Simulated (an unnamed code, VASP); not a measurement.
**Si: VASP beside the unnamed code**

INCAR

```
ALGO = Normal ; EDIFF = 1E-6
EDIFFG = -0.015 ; ENCUT = 600
GGA = PS ; IBRION = 2
ISIF = 3 ; ISMEAR = 0
LASPH = T ; LCHARG = F
LREAL = F ; LWAVE = F
NELM = 100 ; NSW = 80
PREC = Accurate ; SIGMA = 0.1
```

KPOINTS

```
k-points
0
Gamma
  12 12 8
```

Contents of POSCAR:

```
Si
1.0
    2.1919772747     -3.7966160088      0.0000000000
   -4.3839545494      0.0000000000      0.0000000000
    0.0000000000      0.0000000000     -5.1821054110
Si
6
Direct
    0.0000000000      1.0000000000      0.5000000000
    0.0000000000      1.0000000000      0.0000000000
    0.3333333333      0.6666666667      0.2500000000
    0.3333333333      0.6666666667      0.7500000000
    0.6666666667      0.3333333333      0.2500000000
    0.6666666667      0.3333333333      0.7500000000
```

Input for the unnamed code:

```yaml
crystal:
  lattice:
    - [2.1919772747, -3.7966160088, 0.0]
    - [-4.3839545494, 0.0, 0.0]
    - [0.0, 0.0, -5.182105411]
  atoms:
    - { symbol: Si, position: [0.0, 1.0, 0.5] }
    - { symbol: Si, position: [0.0, 1.0, 0.0] }
    - { symbol: Si, position: [0.3333333333, 0.6666666667, 0.25] }
    - { symbol: Si, position: [0.3333333333, 0.6666666667, 0.75] }
    - { symbol: Si, position: [0.6666666667, 0.3333333333, 0.25] }
    - { symbol: Si, position: [0.6666666667, 0.3333333333, 0.75] }
basis:
  ecutwfc: 420
kpoints:
  mp_grid: { grid: [12, 12, 8] }
hamiltonian:
  xc: pbesol
scf:
  occupations: { method: gaussian, width: 0.1 }
output:
  forces: true
  stress: true
  eigenvalues: true
  write_density: true
  write_potential: true
  elf: true
  volumetric_format: npy
relax:
  adjacent_minimum: "off"
  f_tol: 0.015
  max_steps: 60
  cell: { stress_tol: 0.15 }
```

Alike in both runs: task relaxation of cell and atoms; functional PBEsol; k mesh 12 × 12 × 8; occupations gaussian, width 0.1 eV; no spin polarisation.

|  | VASP | unnamed code |
| --- | --- | --- |
| version | VASP 6.6.1 | unnamed code |
| potentials or method | VASP PAW PBE potentials, release 64 (Si), cutoff 600 eV | scalar-relativistic, plane waves, PAW |
| valence electrons in the cell | 24 | 24 |

```tsv
	VASP	unnamed code	unnamed code less VASP
gap on the k mesh at the Fermi level, each at its own relaxed structure (eV)	none	none	-
relaxed volume (Å³/atom)	14.38	14.38	0.000
relaxed cell length with the largest relative difference (Å)	4.384	4.384	0.0000
```

VASP's potentials were made for PBE, not for PBEsol. A gap of «none» marks a metal or a gap that the smearing closes.

Noted on VASP's run: the relaxation stopped at its first step, so nothing moved; too few bands were computed for a metal, which may touch its energy and stress.

Run times:

|  | VASP | unnamed code |
| --- | --- | --- |
| wall time | not given | 39 s |
| run on | 1 core | 1 thread |
| processor | Intel Xeon Platinum 8488C (Sapphire Rapids) | Intel Xeon at 2.5 GHz (Skylake/Cascade Lake) |
| launch command | `mpirun -np 1 vasp_std > vasp.out` | `dft run input.yaml --threads 1 --pin off --max-ram 2560MiB --backend cpu --events-out ev --progress --plain --runs-dir out` |

Each time is that of a single run on a host shared with other jobs, which can slow it. The unnamed code's time covers its whole relaxation, of 2 steps. The unnamed code was a development build.

A second look at the settings:

There is a warning in the output of the VASP run above:

```
Your highest band is occupied at some k-points! Unless you are
performing a calculation for an insulator or semiconductor, without
unoccupied bands, you have included TOO FEW BANDS!! Please increase
the parameter NBANDS in file INCAR to ensure that the highest band
is unoccupied at all k-points. It is always recommended to include
a few unoccupied bands to accelerate the convergence of
molecular-dynamics runs (even for insulators or semiconductors),
since the presence of unoccupied bands improves wavefunction
prediction and helps to suppress 'band-crossings'.
```

With 16 bands the highest one wasn't always empty. A run without an empty band can't tell whether further states should be occupied, and if they should, its results are off.

The run was repeated with this line in the INCAR, all else as before:

```
NBANDS = 23
```

The warning no longer appears.

|  | first run | second run |
| --- | --- | --- |
| relaxed volume per atom (Å³) | 14.38 | 14.38 |
| relaxed length of the first cell vector (Å) | 4.384 | 4.384 |

Neither relaxation moved away from the input cell, so their agreement says little.

Both runs used VASP 6.6.1, the later one in a build with local bug fixes.
